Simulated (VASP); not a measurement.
# KCoN: a series over U, part 3 of 4

Wanted: how far the results for KCoN hang on the Hubbard correction. The start is a computed cell from the Materials Project.

VASP 6.6.1, plane waves and PAW; the level of theory is named at each step.

So far, largest spin moment in the PAW sphere (μB): step 2 (series over U, start order fm, U 0) 0.336; step 3 (series over U, start order AFM, U 0) 0.336.

**6. Series over U, start order fm, U 5**

This step: PBEsol, DFT+U (Co d 5 eV), spin-polarised from a ferromagnetic start; plane waves and PAW (Co, K_sv, N) (VASP 6.6.1).

INCAR reads:

```
SYSTEM = KCoN
PREC = Normal
ENCUT = 480
EDIFF = 1E-06
NELM = 150
ISMEAR = 0
SIGMA = 0.05
LREAL = .FALSE.
ALGO = Normal
GGA = PS
NBANDS = 62
ISPIN = 2
MAGMOM = 2 2 2 2 0 0 0 0 0 0 0 0
LDAU = .TRUE.
LDAUTYPE = 2
LDAUL = 2 -1 -1
LDAUU = 5 0 0
LDAUJ = 0 0 0
LDAUPRINT = 1
LASPH = .TRUE.
LMAXMIX = 4
LORBIT = 11
LWAVE = .FALSE.
LCHARG = .FALSE.
KPAR = 2
AMIX = 0.2
BMIX = 1E-04
AMIX_MAG = 0.8
BMIX_MAG = 1E-04
NEDOS = 1200
```

POSCAR reads:

```
KCoN
1.0
   10.2914570000      0.0000000000      0.0000000000
    0.0000000000      3.4799790000      0.0000000000
    0.0000000000      0.0000000000      6.3045690000
Co K N
4 4 4
Direct
    0.9564880000      0.7500000000      0.1003620000
    0.4564880000      0.7500000000      0.3996380000
    0.0435120000      0.2500000000      0.8996380000
    0.5435120000      0.2500000000      0.6003620000
    0.8355130000      0.7500000000      0.5775570000
    0.3355130000      0.7500000000      0.9224430000
    0.1644870000      0.2500000000      0.4224430000
    0.6644870000      0.2500000000      0.0775570000
    0.5641710000      0.7500000000      0.6525570000
    0.0641710000      0.7500000000      0.8474430000
    0.4358290000      0.2500000000      0.3474430000
    0.9358290000      0.2500000000      0.1525570000
```

KPOINTS reads:

```
Automatic mesh
0
Gamma
2 5 3
0 0 0
```

The projector-augmented-wave data sets are Co, K_sv and N (PBE family, release 64).

On the command line:

```sh
$ mpirun -np 2 vasp_std
```

What it wrote:

```text
[... set-up lines as in an earlier step ...]
 entering main loop
       N       E                     dE             d eps       ncg     rms          rms(c)
DAV:   1     0.928826817661E+03    0.92883E+03   -0.38248E+04  2976   0.142E+03
DAV:   2     0.809588279171E+02   -0.84787E+03   -0.79862E+03  3012   0.398E+02
DAV:   3    -0.546647434652E+02   -0.13562E+03   -0.12981E+03  3722   0.168E+02
DAV:   4    -0.665202284074E+02   -0.11855E+02   -0.11735E+02  4056   0.419E+01
[...]
DAV:   8    -0.545691131404E+02   -0.33320E+00   -0.15063E+00  4488   0.663E+00    0.138E+01
DAV:   9    -0.546695451902E+02   -0.10043E+00   -0.12995E+00  3970   0.116E+01    0.386E+00
DAV:  10    -0.549159359170E+02   -0.24639E+00   -0.41494E-01  3936   0.597E+00    0.149E+00
[... 130 further cycles ...]
DAV: 141    -0.550584965203E+02   -0.20734E-02   -0.12137E-03  4556   0.300E-01    0.969E-01
DAV: 142    -0.550595869900E+02   -0.10905E-02   -0.66707E-04  4314   0.157E-01    0.930E-01
DAV: 143    -0.550605727134E+02   -0.98572E-03   -0.39669E-04  4482   0.141E-01    0.914E-01
DAV: 144    -0.550614285874E+02   -0.85587E-03   -0.29340E-04  4392   0.121E-01    0.854E-01
[...]
DAV: 148    -0.550657938670E+02   -0.91029E-03   -0.44838E-04  4540   0.163E-01    0.730E-01
DAV: 149    -0.550671704819E+02   -0.13766E-02   -0.12059E-03  4656   0.261E-01    0.679E-01
DAV: 150    -0.550673202117E+02   -0.14973E-03   -0.26124E-04  3596   0.777E-02
 -----------------------------------------------------------------------------
|                                                                             |
|           W    W    AA    RRRRR   N    N  II  N    N   GGGG   !!!           |
|           W    W   A  A   R    R  NN   N  II  NN   N  G    G  !!!           |
|           W    W  A    A  R    R  N N  N  II  N N  N  G       !!!           |
|           W WW W  AAAAAA  RRRRR   N  N N  II  N  N N  G  GGG   !            |
|           WW  WW  A    A  R   R   N   NN  II  N   NN  G    G                |
|           W    W  A    A  R    R  N    N  II  N    N   GGGG   !!!           |
|                                                                             |
|     The electronic self-consistency was not achieved in the given           |
|     number of steps (NELM). The forces and other quantities evaluated       |
|     might not be reliable so examine the results carefully. If you find     |
|     spurious results, we suggest increasing NELM, if you were close to      |
|     convergence or switching to a different ALGO or adjusting the           |
|     density mixing parameters otherwise.                                    |
|                                                                             |
 -----------------------------------------------------------------------------

   1 F= -.55067320E+02 E0= -.55062252E+02  d E =-.101365E-01  mag=     7.2254
```

It took 9 min on 2 MPI ranks of Intel Xeon 6975P-C (Granite Rapids), shared host; peak memory 0.74 GiB.

From OUTCAR (step 6):

```text
atom =   1  type =  1  l = 2

 onsite density matrix

spin component  1
[... 18 lines left out ...]
  o =  0.5158  v =  0.0000  0.0000  0.0000  0.0000  0.0000 -0.0000  0.0000 -0.9859  0.1664  0.0183      0.0000  0.0000  0.0000  0.0000  0.0000  0.0000  0.0000  0.0000  0.0000  0.0000
  o =  0.5672  v =  0.0000  0.0000  0.0000  0.0000  0.0000  0.5311 -0.8473 -0.0000  0.0000  0.0000      0.0000  0.0000  0.0000  0.0000  0.0000  0.0000  0.0000  0.0000  0.0000  0.0000
  o =  0.8041  v = -0.0000  0.0000 -0.5234  0.4190 -0.7420  0.0000  0.0000  0.0000  0.0000  0.0000      0.0000  0.0000  0.0000  0.0000  0.0000  0.0000  0.0000  0.0000  0.0000  0.0000
  o =  0.8274  v =  0.0000  0.0000  0.0000  0.0000  0.0000  0.0000 -0.0000  0.0321  0.2957 -0.9547      0.0000  0.0000  0.0000  0.0000  0.0000  0.0000  0.0000  0.0000  0.0000  0.0000
  o =  0.8901  v =  0.0000  0.0000  0.0000  0.0000  0.0000 -0.0000  0.0000  0.1643  0.9407  0.2969      0.0000  0.0000  0.0000  0.0000  0.0000  0.0000  0.0000  0.0000  0.0000  0.0000
  o =  0.9186  v = -0.0000  0.0000  0.0417 -0.8571 -0.5134  0.0000  0.0000  0.0000  0.0000  0.0000      0.0000  0.0000  0.0000  0.0000  0.0000  0.0000  0.0000  0.0000  0.0000  0.0000
  o =  0.9395  v = -0.5693  0.8222  0.0000  0.0000  0.0000  0.0000  0.0000  0.0000  0.0000  0.0000      0.0000  0.0000  0.0000  0.0000  0.0000  0.0000  0.0000  0.0000  0.0000  0.0000
  o =  0.9629  v = -0.0000  0.0000 -0.8511 -0.2996  0.4311  0.0000  0.0000  0.0000  0.0000  0.0000      0.0000  0.0000  0.0000  0.0000  0.0000  0.0000  0.0000  0.0000  0.0000  0.0000
  o =  0.9876  v = -0.8222 -0.5693  0.0000  0.0000 -0.0000  0.0000  0.0000  0.0000  0.0000  0.0000      0.0000  0.0000  0.0000  0.0000  0.0000  0.0000  0.0000  0.0000  0.0000  0.0000

atom =   2  type =  1  l = 2

 onsite density matrix

spin component  1

  0.9720 -0.0225  0.0000  0.0000 -0.0000
 -0.0225  0.9551  0.0000 -0.0000 -0.0000
  0.0000  0.0000  0.9193 -0.0364 -0.0607
  0.0000 -0.0000 -0.0364  0.9025 -0.0299
 -0.0000 -0.0000 -0.0607 -0.0299  0.8638

spin component  2

  0.2389  0.2058 -0.0000  0.0000  0.0000
  0.2058  0.4382  0.0000 -0.0000 -0.0000
 -0.0000  0.0000  0.5262 -0.0608  0.0087
  0.0000 -0.0000 -0.0608  0.8742 -0.0165
  0.0000 -0.0000  0.0087 -0.0165  0.8328

[...]
band No.  band energies     occupation
    ...
     44       0.1511      1.00000
     45       0.3153      1.00000
     46       0.3706      1.00000
     47       1.9122      1.00000
     48       2.1872      1.00000
     49       3.7088      0.00000
     50       3.7158      0.00000
     51       3.7831      0.00000
     52       4.4089      0.00000
     53       4.8323      0.00000
    ...

 k-point     2 :       0.5000    0.0000    0.0000
  band No.  band energies     occupation
    ...
     44       0.1418      1.00000
     45       0.3506      1.00000
     46       0.3506      1.00000
     47       2.0516      1.00000
     48       2.0516      1.00000
     49       3.7121      0.00000
     50       3.7121      0.00000
     51       4.0995      0.00000
     52       4.0995      0.00000
     53       4.9516      0.00000
    ...

  Total       -5.8849652      4.2695355     -4.9385671      0.0000000      0.0000000      0.0000000
  in kB      -41.7585678     30.2957931    -35.0431106      0.0000000      0.0000000      0.0000000
  external PRESSURE =     -15.5019618 kB  Pullay stress =       0.0000000 kB

 POSITION                                       TOTAL-FORCE (eV/Angst)
 -----------------------------------------------------------------------------------
      9.84366      2.60998      0.63274        -0.154621      0.000000     -0.175031
      4.69793      2.60998      2.51955        -0.154621      0.000000      0.175031
      0.44780      0.86999      5.67183         0.154621      0.000000      0.175031
      5.59353      0.86999      3.78502         0.154621      0.000000     -0.175031
      8.59865      2.60998      3.64125         0.004531     -0.000000     -0.040005
      3.45292      2.60998      5.81561         0.004531      0.000000      0.040005
      1.69281      0.86999      2.66332        -0.004531     -0.000000      0.040005
      6.83854      0.86999      0.48896        -0.004531     -0.000000     -0.040005
      5.80614      2.60998      4.11409         0.032680     -0.000000      0.278431
      0.66041      2.60998      5.34276         0.032680     -0.000000     -0.278431
      4.48532      0.86999      2.19048        -0.032680      0.000000     -0.278431
      9.63104      0.86999      0.96181        -0.032680      0.000000      0.278431
 -----------------------------------------------------------------------------------
    total drift:                                0.000000     -0.000000      0.000000

  FREE ENERGIE OF THE ION-ELECTRON SYSTEM (eV)
  ---------------------------------------------------
  free  energy   TOTEN  =       -55.0673202117 eV

  energy  without entropy=      -55.0571837099  energy(sigma->0) =      -55.06225196

 magnetization (x)
# of ion       s       p       d       tot
------------------------------------------
    1        0.014  -0.002   1.700   1.712
    2        0.014  -0.002   1.700   1.712
    3        0.014  -0.002   1.700   1.712
    4        0.014  -0.002   1.700   1.712
    5       -0.000  -0.000  -0.001  -0.001
    6       -0.000  -0.000  -0.001  -0.001
    7       -0.000  -0.000  -0.001  -0.001
    8       -0.000  -0.000  -0.001  -0.001
    9        0.007   0.078   0.000   0.084
   10        0.007   0.078   0.000   0.084
   11        0.007   0.078   0.000   0.084
   12        0.007   0.078   0.000   0.084
--------------------------------------------------
tot          0.081   0.303   6.797   7.181

[... 9 parts as in an earlier step ...]

[... 15 further parts left out ...]
[key lines of the parts left out:]
E-fermi :   3.5353
```

The electronic loop did not meet EDIFF within NELM cycles, so this run is left out of the comparison.

**7. Series over U, start order AFM, U 5**

This step: PBEsol, DFT+U (Co d 5 eV), spin-polarised from an antiferromagnetic start; plane waves and PAW (Co, K_sv, N) (VASP 6.6.1).

Edit INCAR of step 6 so:

```diff
@@ -12,3 +12,3 @@
 ISPIN = 2
-MAGMOM = 2 2 2 2 0 0 0 0 0 0 0 0
+MAGMOM = 2 -2 2 -2 0 0 0 0 0 0 0 0
 LDAU = .TRUE.
```

POSCAR is that of step 6.

KPOINTS is that of step 6.

On the command line:

```sh
$ mpirun -np 2 vasp_std
```

What it wrote:

```text
[... set-up lines as in an earlier step ...]
 entering main loop
       N       E                     dE             d eps       ncg     rms          rms(c)
DAV:   1     0.929319004664E+03    0.92932E+03   -0.38404E+04  2976   0.143E+03
DAV:   2     0.818230245006E+02   -0.84750E+03   -0.79768E+03  3036   0.398E+02
DAV:   3    -0.545343692003E+02   -0.13636E+03   -0.13157E+03  3842   0.169E+02
DAV:   4    -0.664416406535E+02   -0.11907E+02   -0.11780E+02  3976   0.433E+01
[...]
DAV:  38    -0.550087795714E+02   -0.29339E-05   -0.12778E-05  3308   0.193E-02    0.639E-03
DAV:  39    -0.550087808164E+02   -0.12450E-05   -0.13874E-05  2720   0.172E-02    0.648E-03
DAV:  40    -0.550087801071E+02    0.70925E-06   -0.47387E-06  2776   0.146E-02
   1 F= -.55008780E+02 E0= -.55003419E+02  d E =-.107229E-01  mag=    -0.0000
```

Run time: 2.5 min. Hardware: 2 MPI ranks; peak memory 0.75 GiB; 4.9 min of CPU time.

From OUTCAR (step 7):

```text
  Total       -2.2628690      5.7563046     -2.1545683      0.0000000      0.0000000      0.0000000
  in kB      -16.0568776     40.8456169    -15.2883970      0.0000000      0.0000000      0.0000000
  external PRESSURE =       3.1667808 kB  Pullay stress =       0.0000000 kB

 POSITION                                       TOTAL-FORCE (eV/Angst)
 -----------------------------------------------------------------------------------
      9.84366      2.60998      0.63274        -0.006223     -0.000000     -0.110947
      4.69793      2.60998      2.51955        -0.006223     -0.000000      0.110947
      0.44780      0.86999      5.67183         0.006223     -0.000000      0.110947
      5.59353      0.86999      3.78502         0.006223      0.000000     -0.110947
      8.59865      2.60998      3.64125         0.052321     -0.000000     -0.056788
      3.45292      2.60998      5.81561         0.052321      0.000000      0.056788
      1.69281      0.86999      2.66332        -0.052321     -0.000000      0.056788
      6.83854      0.86999      0.48896        -0.052321      0.000000     -0.056788
      5.80614      2.60998      4.11409         0.072049     -0.000000      0.182711
      0.66041      2.60998      5.34276         0.072049     -0.000000     -0.182711
      4.48532      0.86999      2.19048        -0.072049     -0.000000     -0.182711
      9.63104      0.86999      0.96181        -0.072049     -0.000000      0.182711
 -----------------------------------------------------------------------------------
    total drift:                                0.000000     -0.000000      0.000000

  FREE ENERGIE OF THE ION-ELECTRON SYSTEM (eV)
  ---------------------------------------------------
  free  energy   TOTEN  =       -55.0087801071 eV

  energy  without entropy=      -54.9980571586  energy(sigma->0) =      -55.00341863

 magnetization (x)
# of ion       s       p       d       tot
------------------------------------------
    1        0.012  -0.007   1.685   1.690
    2       -0.012   0.007  -1.685  -1.690
    3        0.012  -0.007   1.685   1.690
    4       -0.012   0.007  -1.685  -1.690
    5       -0.001  -0.001  -0.001  -0.002
    6        0.001   0.001   0.001   0.002
    7       -0.001  -0.001  -0.001  -0.002
    8        0.001   0.001   0.001   0.002
    9       -0.007  -0.104   0.000  -0.111
   10        0.007   0.104   0.000   0.111
   11       -0.007  -0.104   0.000  -0.111
   12        0.007   0.104   0.000   0.111
--------------------------------------------------
tot          0.000   0.000   0.000   0.000

[... 2 parts as in an earlier step ...]

[... 1 further part left out ...]
[key lines of the parts left out:]
E-fermi :   3.2148
```

Spin moment in the PAW sphere by atom:

| atom | spin moment in the PAW sphere (μB) |
| --- | --- |
| Co1 | 1.69 |
| Co2 | -1.69 |
| Co3 | 1.69 |
| Co4 | -1.69 |
| K5 | 0.00 |
| K6 | 0.00 |
| K7 | 0.00 |
| K8 | 0.00 |
| N9 | -0.11 |
| N10 | 0.11 |
| N11 | -0.11 |
| N12 | 0.11 |

Energy at zero smearing: -55.00342 eV.

The run ends at a pressure of 0.32 GPa, with forces up to 0.20 eV/Å.

**8. Series over U, start order fm, U 6**

This step: PBEsol, DFT+U (Co d 6 eV), spin-polarised from a ferromagnetic start; plane waves and PAW (Co, K_sv, N) (VASP 6.6.1).

Edit INCAR of step 7 so:

```diff
@@ -12,3 +12,3 @@
 ISPIN = 2
-MAGMOM = 2 -2 2 -2 0 0 0 0 0 0 0 0
+MAGMOM = 2 2 2 2 0 0 0 0 0 0 0 0
 LDAU = .TRUE.
@@ -16,3 +16,3 @@
 LDAUL = 2 -1 -1
-LDAUU = 5 0 0
+LDAUU = 6 0 0
 LDAUJ = 0 0 0
```

POSCAR is that of step 7.

KPOINTS is that of step 7.

On the command line:

```sh
$ mpirun -np 2 vasp_std
```

What it wrote:

```text
[... set-up lines as in an earlier step ...]
 entering main loop
       N       E                     dE             d eps       ncg     rms          rms(c)
DAV:   1     0.929850714881E+03    0.92985E+03   -0.38336E+04  2976   0.142E+03
DAV:   2     0.839824799667E+02   -0.84587E+03   -0.79661E+03  3018   0.398E+02
DAV:   3    -0.514887902734E+02   -0.13547E+03   -0.12963E+03  3708   0.168E+02
DAV:   4    -0.632359578677E+02   -0.11747E+02   -0.11640E+02  4048   0.419E+01
[...]
DAV:  35    -0.526707398462E+02   -0.17875E-04   -0.88808E-05  3888   0.480E-02    0.337E-02
DAV:  36    -0.526707439149E+02   -0.40687E-05   -0.23521E-05  3400   0.398E-02    0.293E-02
DAV:  37    -0.526707445472E+02   -0.63236E-06   -0.72265E-06  2618   0.151E-02
   1 F= -.52670745E+02 E0= -.52665410E+02  d E =-.106687E-01  mag=     7.2001
```

Elapsed: 2.2 min, on 2 MPI ranks; peak memory 0.74 GiB.

From OUTCAR (step 8):

```text
  Total       -2.5666229      5.0607337     -2.6541283      0.0000000     -0.0000000      0.0000000
  in kB      -18.2122564     35.9099813    -18.8331776      0.0000000     -0.0000000      0.0000000
  external PRESSURE =      -0.3784842 kB  Pullay stress =       0.0000000 kB

 POSITION                                       TOTAL-FORCE (eV/Angst)
 -----------------------------------------------------------------------------------
      9.84366      2.60998      0.63274         0.046351     -0.000000     -0.172699
      4.69793      2.60998      2.51955         0.046351      0.000000      0.172699
      0.44780      0.86999      5.67183        -0.046351     -0.000000      0.172699
      5.59353      0.86999      3.78502        -0.046351     -0.000000     -0.172699
      8.59865      2.60998      3.64125         0.057136     -0.000000     -0.062766
      3.45292      2.60998      5.81561         0.057136      0.000000      0.062766
      1.69281      0.86999      2.66332        -0.057136     -0.000000      0.062766
      6.83854      0.86999      0.48896        -0.057136      0.000000     -0.062766
      5.80614      2.60998      4.11409         0.044737     -0.000000      0.135682
      0.66041      2.60998      5.34276         0.044737      0.000000     -0.135682
      4.48532      0.86999      2.19048        -0.044737     -0.000000     -0.135682
      9.63104      0.86999      0.96181        -0.044737     -0.000000      0.135682
 -----------------------------------------------------------------------------------
    total drift:                                0.000000     -0.000000      0.000000

  FREE ENERGIE OF THE ION-ELECTRON SYSTEM (eV)
  ---------------------------------------------------
  free  energy   TOTEN  =       -52.6707445472 eV

  energy  without entropy=      -52.6600758864  energy(sigma->0) =      -52.66541022

 magnetization (x)
# of ion       s       p       d       tot
------------------------------------------
    1        0.012  -0.009   1.722   1.725
    2        0.012  -0.009   1.722   1.725
    3        0.012  -0.009   1.722   1.725
    4        0.012  -0.009   1.722   1.725
    5       -0.001  -0.001  -0.001  -0.003
    6       -0.001  -0.001  -0.001  -0.003
    7       -0.001  -0.001  -0.001  -0.003
    8       -0.001  -0.001  -0.001  -0.003
    9        0.007   0.088   0.000   0.094
   10        0.007   0.088   0.000   0.094
   11        0.007   0.088   0.000   0.094
   12        0.007   0.088   0.000   0.094
--------------------------------------------------
tot          0.072   0.309   6.883   7.264

[... 2 parts as in an earlier step ...]

[... 1 further part left out ...]
[key lines of the parts left out:]
E-fermi :   3.2628
```

The density of states holds every band computed, so its fall toward the upper end of the range is no gap.

Energy at zero smearing: -52.66541 eV.

**Going back to the run that failed**

The density-of-states run in step 6 didn't reach self-consistency in the 150 steps that NELM allowed. Late in its longest cycle it stood at:

```text
DAV: 148    -0.550657938670E+02   -0.91029E-03   -0.44838E-04  4540   0.163E-01    0.730E-01
DAV: 149    -0.550671704819E+02   -0.13766E-02   -0.12059E-03  4656   0.261E-01    0.679E-01
DAV: 150    -0.550673202117E+02   -0.14973E-03   -0.26124E-04  3596   0.777E-02
```

VASP says so:

```text
 -----------------------------------------------------------------------------
|                                                                             |
|           W    W    AA    RRRRR   N    N  II  N    N   GGGG   !!!           |
|           W    W   A  A   R    R  NN   N  II  NN   N  G    G  !!!           |
|           W    W  A    A  R    R  N N  N  II  N N  N  G       !!!           |
|           W WW W  AAAAAA  RRRRR   N  N N  II  N  N N  G  GGG   !            |
|           WW  WW  A    A  R   R   N   NN  II  N   NN  G    G                |
|           W    W  A    A  R    R  N    N  II  N    N   GGGG   !!!           |
|                                                                             |
|     The electronic self-consistency was not achieved in the given           |
|     number of steps (NELM). The forces and other quantities evaluated       |
|     might not be reliable so examine the results carefully. If you find     |
|     spurious results, we suggest increasing NELM, if you were close to      |
|     convergence or switching to a different ALGO or adjusting the           |
|     density mixing parameters otherwise.                                    |
|                                                                             |
 -----------------------------------------------------------------------------
```

The new tries, beside the failed run:

| run | outcome | wall time |
| --- | --- | --- |
| first run | not converged after 150 cycles | 9 min |
| the same settings | not converged after 150 cycles | 9.7 min |
| more electronic steps | converged after 174 cycles | 12 min |

The first run was on 2 MPI ranks of Intel Xeon 6975P-C (Granite Rapids), shared host. The new runs used another build of VASP 6.6.1, on 4 MPI ranks of AMD EPYC (Zen 3) in a virtual machine, shared host. The input that worked differs from the first in these lines:

```diff
-NELM = 150
+NELM = 400
-KPAR = 2
+KPAR = 4
```

KPAR shares the k points among the ranks. Started by `mpirun -np 4 vasp_std`, it ends with:

```text
DAV: 172    -0.550755810360E+02    0.77011E-05   -0.38189E-05  2990   0.288E-02    0.594E-01
DAV: 173    -0.550755790657E+02    0.19703E-05   -0.48983E-07  1712   0.345E-03    0.594E-01
DAV: 174    -0.550755796297E+02   -0.56405E-06   -0.12043E-07  1500   0.183E-03
   1 F= -.55075580E+02 E0= -.55069210E+02  d E =-.127394E-01  mag=     7.2068
```

Among its results: energy -55.0692 eV; no gap; pressure -0.47 GPa; moment of the cell 7.207 μB. It met EDIFF with the density's residual, rms(c), still at 0.059, so the density is only roughly settled. The atoms that started with a large moment end with +1.74, +1.74, +1.74 and +1.74 μB. A cycle that is hard to converge can have several self-consistent states close together, and this doesn't show that it found the lowest.

[end of part 3 of 4]

[Lines on the potential files, build, host, timing and source positions are cut from VASP's logs without a mark.]

[Logs are printed without paths, hosts, clocks, repeated set-up lines and the standing remarks that a program may print on its own settings, such as how far it seeks lower states.]

[Hosts, paths, dates, database ids (printed as entryN), source tags and the programs' standing remarks are cut or masked in the printed files.]

[In band tables of VASP the shares of atoms and orbitals are scaled to a sum of 1 inside the atoms' spheres.]

[Runs that stopped without an error message from VASP are left out.]
